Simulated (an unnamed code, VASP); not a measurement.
## MgO: VASP beside the unnamed code

```xyz
4
Lattice="3.5182 0.0000 0.0000 -1.7591 3.0469 0.0000 0.0000 0.0000 4.2162" Properties=species:S:1:pos:R:3 pbc="T T T"
Mg    1.7591    1.0156    3.1621
Mg    0.0000    2.0312    1.0540
O     1.7591    1.0156    1.0540
O     0.0000    2.0312    3.1621
```

Alike in both runs: task single point; functional LDA; k mesh 9 × 9 × 6; occupations gaussian, width 0.02 eV; no spin polarisation.

```csv
,VASP,unnamed code
version,VASP 6.6.1,unnamed code
potentials or method,"VASP PAW LDA potentials, release 64 (Mg_sv, O), cutoff 600 eV","scalar-relativistic, plane waves, PAW"
valence electrons in the cell,32,32
```

The unnamed code gave:

```
gap on the k mesh at the Fermi level (eV) : 3.20
least direct gap on the mesh (eV)         : 3.20
```

**Question.** Which values does VASP return?

**Answer.** gap on the k mesh at the Fermi level (eV): 3.21; least direct gap on the mesh (eV): 3.21.

LDA's correlation is that of Perdew and Zunger in VASP and of Perdew and Wang (1992) in the unnamed code.

Noted on VASP's run: the cutoff is short for stress, so the pressure is rough.

Follow-up:

A setting needs another look in the VASP run above. ENCUT = 600 eV leaves little margin over the default cutoff (ENMAX) of the Mg_sv potential. An incomplete basis shows most in the stress, where it acts as a false pressure (Pulay stress), and so also in a relaxed cell. The usual choice for stresses is about 1.3 times the largest ENMAX.

The run was repeated with this line in the INCAR, all else as before:

```
ENCUT = 650
```

|  | first run | second run |
| --- | --- | --- |
| pressure (GPa) | -7.02 | -7.32 |
| gap on the k mesh (eV) | 3.21 | 3.21 |

With the change the pressure falls by 0.30 GPa. As far as this setting goes, the second run's values are the better ones. The other settings and the input cell are as before, and weren't tested.

Both runs used VASP 6.6.1, the later one in a build with local bug fixes that don't change this comparison.

Launch commands:

- VASP: `mpirun -np 1 vasp_std > vasp.out`
- unnamed code: `dft run input.yaml --threads 1 --pin off --max-ram 1331MiB --backend cpu --events-out ev --progress --plain --runs-dir out`
